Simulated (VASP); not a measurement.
# TiN: relaxation of the atoms with PBE+D3(BJ)

TiN, a slab with vacuum:

```
Ti N
1.0
     2.97368    0.00000    0.00000
     0.00000    2.97368    0.00000
     0.00000    0.00000   18.20542
Ti N
3 3
Direct
  0.50000 0.50000 0.38450
  0.00000 0.00000 0.50000
  0.50000 0.50000 0.61550
  0.00000 0.00000 0.38450
  0.50000 0.50000 0.50000
  0.00000 0.00000 0.61550
```

- Program: VASP 6.6.1
- Task: relaxation of the atoms
- Functional: PBE
- Dispersion: D3(BJ)
- Potentials or basis: VASP PAW PBE potentials, release 64 (Ti_sv, N)
- Cutoff: 520 eV
- k mesh: 10 × 10 × 1
- Occupations: gaussian, width 0.1 eV
- Spin: no spin polarisation
- Dipole correction: yes
- Atoms held fixed (from 0): [0, 3]
- Further INCAR settings: ALGO = Normal; EDIFF = 1e-06; IBRION = 2; EDIFFG = -0.03; NSW = 70

The energy gained by relaxing is 30.7 meV/atom and the ionic steps are 11. The dispersion energy per atom is -0.319 eV.

Step by step:
| step | energy change (eV) | largest force on free atoms (eV/Å) | pressure (GPa) |
| --- | --- | --- | --- |
| 1 | 0.0000 | 1.7242 | -3.45 |
| 2 | -0.1519 | 0.5324 | -3.11 |
| 3 | -0.1638 | 0.5448 | -2.97 |
| 4 | -0.1764 | 0.1974 | -3.05 |
| 5 | -0.1779 | 0.1743 | -3.07 |
| 6 | -0.1803 | 0.1480 | -2.94 |
| 7 | -0.1821 | 0.1763 | -2.66 |
| 8 | -0.1836 | 0.0883 | -2.54 |
| 9 | -0.1840 | 0.0811 | -2.46 |
| 10 | -0.1840 | 0.0835 | -2.44 |
| 11 | -0.1843 | 0.0215 | -2.41 |

Final structure:
```
CELL_PARAMETERS angstrom
2.97368 0.00000 0.00000
0.00000 2.97368 0.00000
0.00000 0.00000 18.20542
ATOMIC_POSITIONS crystal
Ti 0.50000 0.50000 0.38450
Ti 0.00000 0.00000 0.49818
Ti 0.50000 0.50000 0.60695
N 0.00000 0.00000 0.38450
N 0.50000 0.50000 0.49628
N 0.00000 0.00000 0.61841
```

Levels at points of the mesh, in eV from the Fermi level:
```csv
k point,band 21,band 22,band 23,band 24,band 25,band 26,band 27,band 28,band 29,band 30
"(0.00, 0.00, 0.00)",-2.94,-2.50,-2.50,-2.01,-2.01,-1.86,-0.85,-0.15,0.00,0.00
"(0.50, 0.00, 0.00)",-5.10,-4.85,-4.70,-4.42,0.84,0.98,1.16,1.51,1.53,1.68
"(0.50, 0.50, 0.00)",-3.88,-3.88,-3.74,-2.47,-2.11,-2.11,0.45,0.45,1.26,2.41
```

Run time: 17 min on 1 thread of Intel(R) Xeon(R) Platinum 8259CL CPU @ 2.50GHz (Skylake/Cascade Lake), with other jobs on the host, peak memory 0.33 GiB.

A second look at the settings:

There is a warning in the output of the VASP run above:

```
Your highest band is occupied at some k-points! Unless you are
performing a calculation for an insulator or semiconductor, without
unoccupied bands, you have included TOO FEW BANDS!! Please increase
the parameter NBANDS in file INCAR to ensure that the highest band
is unoccupied at all k-points. It is always recommended to include
a few unoccupied bands to accelerate the convergence of
molecular-dynamics runs (even for insulators or semiconductors),
since the presence of unoccupied bands improves wavefunction
prediction and helps to suppress 'band-crossings'.
```

With 30 bands the highest one wasn't always empty. A run without an empty band can't tell whether further states should be occupied, and if they should, its results are off.

The run was repeated with this line in the INCAR, and nothing else changed:

```
NBANDS = 42
```

The warning no longer appears.

|  | first run | second run |
| --- | --- | --- |
| pressure (GPa) | -2.41 | -2.41 |

Here the values hardly move, which could only be known by checking.

Both runs used VASP 6.6.1, the later one in a build with local bug fixes. The second took 11 min on one core of an Intel Xeon 6975P-C, on a shared host.

Command line:

```sh
cat potpaw_PBE.64/Ti_sv/POTCAR potpaw_PBE.64/N/POTCAR > POTCAR
mpirun -np 1 vasp_std > vasp.out
```
